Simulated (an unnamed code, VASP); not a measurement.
# InTe in two plane-wave programs

One calculation is typed for both programs; each brings its own data sets. How far apart do they land? The cell is taken from a series of runs on this material, whose earlier steps may have relaxed, scaled, displaced or heated it; both programs get it as it stands.

Calculated with the unnamed code; plane waves, with VASP 6.6.1 beside it; PBE.

### Step 1. The structure

The cell holds 4 atoms: 2 In and 2 Te. Cell: a = 4.383 Å, b = 4.449 Å, c = 34.500 Å, α = 90.0°, β = 90.0°, γ = 119.5°. Vacuum lies along c.

Coordinates:

```xyz
4
Lattice="4.3832 0.0000 0.0000 -2.1916 3.8719 0.0000 0.0000 0.0000 34.5000" Properties=species:S:1:pos:R:3
In    0.0000    2.5897   12.4129
In    0.0000    2.5897    9.5871
Te    2.1916    1.2822   13.7725
Te    2.1916    1.2822    8.2275
```

### Step 2. VASP: zone-centre phonons, PBE

Second derivatives magnify differences that forces hide, and they need a tight electronic threshold.

Lines of VASP's logs that name or quote its potential files are left out.

INCAR

```
SYSTEM = InTe
PREC = Accurate
ENCUT = 500
EDIFF = 1E-08
NELM = 120
ISMEAR = 0
SIGMA = 0.01
LREAL = .FALSE.
ALGO = Normal
GGA = PE
NBANDS = 25
LORBIT = 11
LWAVE = .FALSE.
LCHARG = .FALSE.
ISIF = 2
LDIPOL = .TRUE.
IDIPOL = 3
DIPOL = 0.5 0.5 0.319
LVHAR = .TRUE.
IBRION = 8
LASPH = .TRUE.
GGA_COMPAT = .FALSE.
EFERMI = MIDGAP
NELMDL = -8
KPAR = 2
```

POSCAR

```
InTe
1.0
    4.3832393420      0.0000000000      0.0000000000
   -2.1916196710      3.8719165535      0.0000000000
    0.0000000000      0.0000000000     34.5000080000
In Te
2 2
Direct
    0.3344271255      0.6688542509      0.3597935228
    0.3344271255      0.6688542509      0.2778874887
    0.6655728745      0.3311457491      0.3992031685
    0.6655728745      0.3311457491      0.2384778430
```

KPOINTS

```
Automatic mesh
0
Gamma
9 9 1
0 0 0
```

Potentials, in the order of the species: In_d and Te (PBE family, release 64).

The run is started by

```sh
$ mpirun -np 2 vasp_std
```

Numbers of over 12 decimals in the logs are rounded to 6 here.

The program printed:

```text
[banner, memory and clock lines left out]
running    2 mpi-ranks, on    1 nodes
 distrk:  each k-point on    1 cores,    2 groups
 distr:  one band on    1 cores,    1 groups

 POSCAR found type information on POSCAR InTe
 POSCAR found :  2 types and       4 ions
 LDA part: xc-table for (Slater+PW92), standard interpolation
 POSCAR, INCAR and KPOINTS ok, starting setup
 FFT: planning ... GRIDC
 FFT: planning ... GRID_SOFT
 FFT: planning ... GRID
 WAVECAR not read
 entering main loop
       N       E                     dE             d eps       ncg     rms          rms(c)
DAV:   1     0.275800619850E+03    0.27580E+03   -0.13802E+04  1442   0.108E+03
DAV:   2     0.124796618078E+02   -0.26332E+03   -0.25991E+03  1486   0.272E+02
DAV:   3    -0.120247935612E+02   -0.24504E+02   -0.24413E+02  1629   0.108E+02
DAV:   4    -0.129307439556E+02   -0.90595E+00   -0.90542E+00  1668   0.248E+01
DAV:   5    -0.129550618444E+02   -0.24318E-01   -0.24317E-01  1953   0.369E+00
DAV:   6    -0.129558236842E+02   -0.76184E-03   -0.76184E-03  1931   0.543E-01
DAV:   7    -0.129558489975E+02   -0.25313E-04   -0.25313E-04  1970   0.925E-02
DAV:   8    -0.129558501543E+02   -0.11568E-05   -0.11564E-05  1860   0.178E-02    0.684E+00
DAV:   9    -0.127690415536E+02    0.18681E+00   -0.41231E-01  1615   0.760E+00    0.446E+00
DAV:  10    -0.127600029873E+02    0.90386E-02   -0.30747E-01  1775   0.385E+00    0.956E-01
DAV:  11    -0.127541756393E+02    0.58273E-02   -0.28491E-02  1585   0.181E+00    0.709E-01
DAV:  12    -0.127545649513E+02   -0.38931E-03   -0.41244E-03  1672   0.369E-01    0.237E-01
DAV:  13    -0.127548734600E+02   -0.30851E-03   -0.43933E-04  1576   0.130E-01    0.580E-02
DAV:  14    -0.127550111155E+02   -0.13766E-03   -0.15788E-04  1429   0.619E-02    0.285E-02
[...]
DAV:  23    -0.127552949245E+02   -0.19197E-05   -0.19909E-08  1188   0.447E-04    0.423E-04
DAV:  24    -0.127552956020E+02   -0.67751E-06   -0.23981E-08  1107   0.398E-04    0.260E-04
DAV:  25    -0.127552961209E+02   -0.51889E-06   -0.25027E-09  1027   0.208E-04    0.390E-05
DAV:  26    -0.127552965046E+02   -0.38366E-06   -0.23258E-09   974   0.164E-04    0.212E-04
DAV:  27    -0.127552966333E+02   -0.12868E-06    0.15787E-09  1068   0.125E-04    0.407E-05
DAV:  28    -0.127552966792E+02   -0.45912E-07    0.25156E-09  1058   0.614E-05    0.693E-05
DAV:  29    -0.127552966940E+02   -0.14834E-07    0.28422E-09   990   0.411E-05    0.187E-05
DAV:  30    -0.127552967021E+02   -0.80672E-08    0.28544E-09   875   0.271E-05
   1 F= -.12755297E+02 E0= -.12755297E+02  d E =0.000000E+00
 Linear response reoptimize wavefunctions to high precision
DAV:   1    -0.127552967045E+02   -0.23920E-08    0.28747E-09   948   0.204E-05
DAV:   2    -0.127552967044E+02    0.43656E-10    0.28777E-09   782   0.109E-05
DAV:   3    -0.127552967044E+02    0.20009E-10    0.28716E-09   705   0.793E-06
 Linear response DOF=           6
 Linear response progress:
  Degree of freedom:   1/  6
       N       E                     dE             d eps       ncg     rms          rms(c)
RMM:   1    -0.232099123001E+00   -0.23210E+00   -0.13373E-01  2962   0.410E+00
RMM:   2    -0.234511206414E+00   -0.24121E-02   -0.14922E-02  3388   0.875E-01    0.931E-02
RMM:   3    -0.234532163135E+00   -0.20957E-04   -0.17820E-03  3727   0.283E-01    0.421E-02
RMM:   4    -0.234398087230E+00    0.13408E-03   -0.16844E-04  3853   0.973E-02    0.269E-02
RMM:   5    -0.234365762587E+00    0.32325E-04   -0.24749E-05  3769   0.359E-02    0.563E-03
RMM:   6    -0.234351391976E+00    0.14371E-04   -0.46148E-06  3951   0.140E-02    0.167E-03
RMM:   7    -0.234349045779E+00    0.23462E-05   -0.40635E-07  3973   0.508E-03    0.643E-04
RMM:   8    -0.234347350933E+00    0.16948E-05   -0.10943E-07  4053   0.230E-03    0.221E-04
RMM:   9    -0.234347162115E+00    0.18882E-06    0.66195E-07  4311   0.989E-04    0.154E-04
RMM:  10    -0.234347255173E+00   -0.93059E-07    0.78363E-08  4227   0.511E-04    0.531E-05
RMM:  11    -0.234347400565E+00   -0.14539E-06    0.14997E-07  4136   0.288E-04    0.617E-05
RMM:  12    -0.234347417486E+00   -0.16920E-07   -0.20411E-09  4365   0.164E-04    0.673E-05
RMM:  13    -0.234347458224E+00   -0.40738E-07   -0.32767E-08  4126   0.105E-04    0.838E-05
RMM:  14    -0.234347507520E+00   -0.49297E-07    0.18145E-09  4048   0.723E-05    0.152E-04
RMM:  15    -0.234347293691E+00    0.21383E-06    0.29799E-08  3754   0.739E-05    0.211E-04
RMM:  16    -0.234347331752E+00   -0.38062E-07    0.23770E-08  3627   0.470E-05    0.105E-04
RMM:  17    -0.234347335904E+00   -0.41513E-08    0.94809E-09  4125   0.341E-05    0.861E-05
 first order change of Fermi-energy  -0.22721E-04
 force on displaced ion       1 direction 1 :  -3.861   0.000  -0.000
 Linear response progress:
  Degree of freedom:   2/  6
       N       E                     dE             d eps       ncg     rms          rms(c)
RMM:   1    -0.232331206936E+00   -0.23233E+00   -0.13581E-01  1803   0.408E+00
RMM:   2    -0.234700468787E+00   -0.23693E-02   -0.14651E-02  2060   0.872E-01    0.942E-02
RMM:   3    -0.234733991554E+00   -0.33523E-04   -0.18078E-03  2264   0.285E-01    0.427E-02
RMM:   4    -0.234597949889E+00    0.13604E-03   -0.16591E-04  2349   0.979E-02    0.273E-02
RMM:   5    -0.234565481681E+00    0.32468E-04   -0.31261E-05  2316   0.359E-02    0.530E-03
[...]
RMM:  16    -0.234548225119E+00    0.99962E-07   -0.23703E-08  2347   0.389E-05    0.905E-05
RMM:  17    -0.234548153110E+00    0.72009E-07   -0.13132E-09  2405   0.317E-05    0.709E-05
RMM:  18    -0.234548137956E+00    0.15154E-07   -0.84985E-09  2552   0.248E-05    0.545E-05
RMM:  19    -0.234548141341E+00   -0.33849E-08    0.58620E-10  2470   0.215E-05    0.357E-05
 first order change of Fermi-energy  -0.22147E-02
 force on displaced ion       1 direction 2 :   0.000  -3.814   0.078
 Linear response progress:
  Degree of freedom:   3/  6
       N       E                     dE             d eps       ncg     rms          rms(c)
RMM:   1    -0.350766906065E+00   -0.35077E+00    0.22893E-01  1875   0.101E+01
RMM:   2    -0.244777268195E+00    0.10599E+00   -0.36150E-02  2058   0.535E+00    0.614E-01
RMM:   3    -0.245710226276E+00   -0.93296E-03   -0.67963E-02  2340   0.185E+00    0.195E-01
RMM:   4    -0.244835903336E+00    0.87432E-03   -0.39934E-03  2296   0.496E-01    0.150E-01
RMM:   5    -0.244794027558E+00    0.41876E-04   -0.58848E-04  2369   0.159E-01    0.138E-01
RMM:   6    -0.244693430676E+00    0.10060E-03   -0.16343E-04  2362   0.720E-02    0.790E-02
RMM:   7    -0.244597917615E+00    0.95513E-04   -0.18010E-04  2125   0.720E-02    0.181E-02
RMM:   8    -0.244585921193E+00    0.11996E-04   -0.33425E-05  2458   0.299E-02    0.149E-02
RMM:   9    -0.244591070012E+00   -0.51488E-05   -0.13078E-05  2469   0.109E-02    0.187E-02
RMM:  10    -0.244567706253E+00    0.23364E-04   -0.76597E-06  2020   0.139E-02    0.172E-02
 first order change of Fermi-energy   0.38435E+00
 force on displaced ion       1 direction 3 :  -0.000   0.080  -5.312
 Linear response progress:
  Degree of freedom:   4/  6
       N       E                     dE             d eps       ncg     rms          rms(c)
RMM:   1    -0.472545857550E-01   -0.47255E-01    0.57679E-02  3935   0.101E+00
RMM:   2    -0.454737600867E-01    0.17808E-02    0.62369E-04  3394   0.400E-01    0.920E-02
RMM:   3    -0.460614208317E-01   -0.58766E-03   -0.12130E-03  3893   0.147E-01    0.422E-02
RMM:   4    -0.461614172886E-01   -0.99996E-04   -0.10183E-04  3850   0.553E-02    0.274E-02
RMM:   5    -0.462193960409E-01   -0.57979E-04   -0.12661E-05  3796   0.216E-02    0.716E-03
RMM:   6    -0.462233711421E-01   -0.39751E-05   -0.30231E-07  3820   0.746E-03    0.322E-03
RMM:   7    -0.462198017151E-01    0.35694E-05   -0.35730E-07  3682   0.322E-03    0.677E-04
RMM:   8    -0.462213332234E-01   -0.15315E-05   -0.40549E-07  3930   0.110E-03    0.542E-04
RMM:   9    -0.462213437534E-01   -0.10530E-07    0.30116E-07  4359   0.379E-04    0.641E-04
RMM:  10    -0.462217214570E-01   -0.37770E-06   -0.90895E-08  3698   0.196E-04    0.624E-04
 first order change of Fermi-energy  -0.10337E-03
 force on displaced ion       3 direction 1 :  -4.031  -0.003   0.001
 Linear response progress:
  Degree of freedom:   5/  6
       N       E                     dE             d eps       ncg     rms          rms(c)
RMM:   1    -0.475556715488E-01   -0.47556E-01    0.58494E-02  2373   0.101E+00
RMM:   2    -0.457122586684E-01    0.18434E-02    0.59889E-04  2073   0.403E-01    0.938E-02
RMM:   3    -0.463057749541E-01   -0.59352E-03   -0.12130E-03  2376   0.148E-01    0.433E-02
RMM:   4    -0.464078211049E-01   -0.10205E-03   -0.10706E-04  2353   0.565E-02    0.270E-02
RMM:   5    -0.464684822129E-01   -0.60661E-04   -0.14331E-05  2302   0.230E-02    0.642E-03
RMM:   6    -0.464675257796E-01    0.95643E-06   -0.18701E-06  2325   0.730E-03    0.337E-03
RMM:   7    -0.464636287127E-01    0.38971E-05   -0.35009E-07  2242   0.326E-03    0.508E-04
RMM:   8    -0.464656013846E-01   -0.19727E-05   -0.21713E-08  2444   0.110E-03    0.628E-04
RMM:   9    -0.464658151909E-01   -0.21381E-06    0.15134E-07  2529   0.397E-04    0.567E-04
RMM:  10    -0.464658415433E-01   -0.26352E-07    0.21609E-07  1949   0.266E-04    0.113E-04
RMM:  11    -0.464659221313E-01   -0.80588E-07    0.32844E-08  2338   0.107E-04    0.661E-05
RMM:  12    -0.464659262901E-01   -0.41588E-08   -0.44376E-08  2551   0.501E-05    0.381E-05
 first order change of Fermi-energy   0.14525E-02
 force on displaced ion       3 direction 2 :  -0.000  -3.960   0.082
 Linear response progress:
  Degree of freedom:   6/  6
       N       E                     dE             d eps       ncg     rms          rms(c)
RMM:   1    -0.117266321584E+00   -0.11727E+00   -0.78004E-02  2693   0.470E+00
RMM:   2    -0.771926361738E-01    0.40074E-01   -0.15116E-01  2074   0.267E+00    0.238E-01
RMM:   3    -0.653255936860E-01    0.11867E-01   -0.79436E-03  2033   0.983E-01    0.811E-02
RMM:   4    -0.651659103885E-01    0.15968E-03   -0.78870E-04  1972   0.242E-01    0.419E-02
RMM:   5    -0.651816042011E-01   -0.15694E-04   -0.24474E-04  2360   0.898E-02    0.410E-02
RMM:   6    -0.652006427804E-01   -0.19039E-04   -0.12301E-04  2199   0.439E-02    0.346E-02
RMM:   7    -0.652263479363E-01   -0.25705E-04   -0.28515E-05  2330   0.157E-02    0.137E-02
RMM:   8    -0.652697939992E-01   -0.43446E-04   -0.20284E-05  2322   0.272E-02    0.106E-02
RMM:   9    -0.652733599045E-01   -0.35659E-05   -0.45330E-06  2365   0.614E-03    0.643E-03
RMM:  10    -0.653045409095E-01   -0.31181E-04   -0.32094E-06  2175   0.469E-03    0.114E-02
RMM:  11    -0.653193753363E-01   -0.14834E-04    0.43911E-07  2320   0.236E-03    0.271E-03
RMM:  12    -0.653215440353E-01   -0.21687E-05   -0.15428E-06  2331   0.131E-03    0.199E-03
RMM:  13    -0.653421660344E-01   -0.20622E-04   -0.39115E-07  2386   0.260E-03    0.344E-03
RMM:  14    -0.653484019781E-01   -0.62359E-05   -0.27607E-07  2321   0.102E-03    0.859E-04
[...]
RMM:  20    -0.653522242573E-01    0.45360E-06   -0.59709E-08  2363   0.177E-04    0.203E-04
RMM:  21    -0.653520244280E-01    0.19983E-06    0.42891E-08  2241   0.649E-05    0.164E-04
RMM:  22    -0.653517636759E-01    0.26075E-06    0.40702E-09  2367   0.645E-05    0.419E-05
RMM:  23    -0.653516326535E-01    0.13102E-06    0.74426E-08  2435   0.350E-05    0.904E-06
RMM:  24    -0.653515517506E-01    0.80903E-07    0.45875E-08  2379   0.245E-05    0.427E-06
RMM:  25    -0.653515000571E-01    0.51694E-07    0.62702E-08  2379   0.202E-05    0.486E-06
RMM:  26    -0.653514847759E-01    0.15281E-07    0.47814E-08  2233   0.167E-05    0.434E-07
RMM:  27    -0.653514854782E-01   -0.70236E-09    0.49964E-08  2045   0.146E-05    0.619E-07
 first order change of Fermi-energy  -0.16672E+00
 force on displaced ion       3 direction 3 :   0.000   0.073  -6.678
 Linear response finished
```

Hardware: 2 MPI ranks of Intel Xeon Platinum 8259CL at 2.50GHz (Skylake/Cascade Lake), shared host.

### Rerun: the dipole correction in a response run

The input of VASP's phonon run in step 2 combines linear response (IBRION = 8) with the dipole correction (LDIPOL). VASP doesn't warn of that, but in this version the combination can spoil the modes that move atoms along the normal. The modes show it: a free slab can be moved in any direction at no cost, so three of them must be zero, yet only two lie within 10 cm⁻¹ of zero.

The rerun leaves the dipole correction out. Changes to INCAR:

```diff
-LDIPOL = .TRUE.
-IDIPOL = 3
-DIPOL = 0.5 0.5 0.319
-LVHAR = .TRUE.
-KPAR = 2
+KPAR = 8
```

KPAR shares the k points among the ranks. Before and after:

| run | LDIPOL |
| --- | --- |
| first run | on |
| rerun | off |
| finite displacements | on |

The modes in cm⁻¹, with imaginary ones negative and each column sorted, so that a row need not be the same vibration throughout:

| no. | first run | rerun | finite displacements |
| --- | --- | --- | --- |
| 1 | -89.6 | -0.3 | -0.1 |
| 2 | -0.2 | -0.2 | -0.1 |
| 3 | 0.0 | 0.0 | -0.1 |
| 4 | 30.8 | 30.9 | 30.6 |
| 5 | 31.3 | 31.3 | 31.0 |
| 6 | 77.8 | 78.5 | 78.5 |
| 7 | 127.8 | 127.9 | 127.8 |
| 8 | 129.2 | 129.2 | 129.2 |
| 9 | 132.6 | 132.6 | 132.6 |
| 10 | 133.5 | 133.5 | 133.5 |
| 11 | 140.1 | 149.4 | 149.5 |
| 12 | 189.7 | 191.5 | 191.4 |

Finite displacements (IBRION = 6) are an independent check, and do work with the dipole correction. Row by row, the rerun and that check differ by at most 0.4 cm⁻¹. Differences are taken before rounding. The first run was on 2 MPI ranks of Intel Xeon Platinum 8259CL at 2.50GHz (Skylake/Cascade Lake), shared host. The new runs used another build of VASP 6.6.1, on 8 MPI ranks of AMD EPYC (Zen 4) in a virtual machine, shared host.

Row by row, the first run and the rerun differ most at no. 1 (-89.6 against -0.3 cm⁻¹) and no. 11 (140.1 against 149.4 cm⁻¹). These values supersede the first ones. Other numbers and conclusions above still rest on the first settings, and may be off too.

(Part 1 of 2 ends here.)

[Lines on the potential files, build, host, timing and source positions are cut from VASP's logs without a mark.]

[Logs are printed without paths, hosts, clocks, repeated set-up lines and the standing remarks that a program may print on its own settings, such as how far it seeks lower states.]

[Hosts, paths, dates, database ids (printed as entryN), source tags and the programs' standing remarks are cut or masked in the printed files.]

[VASP runs that did not converge can be left out without a line of their own.]
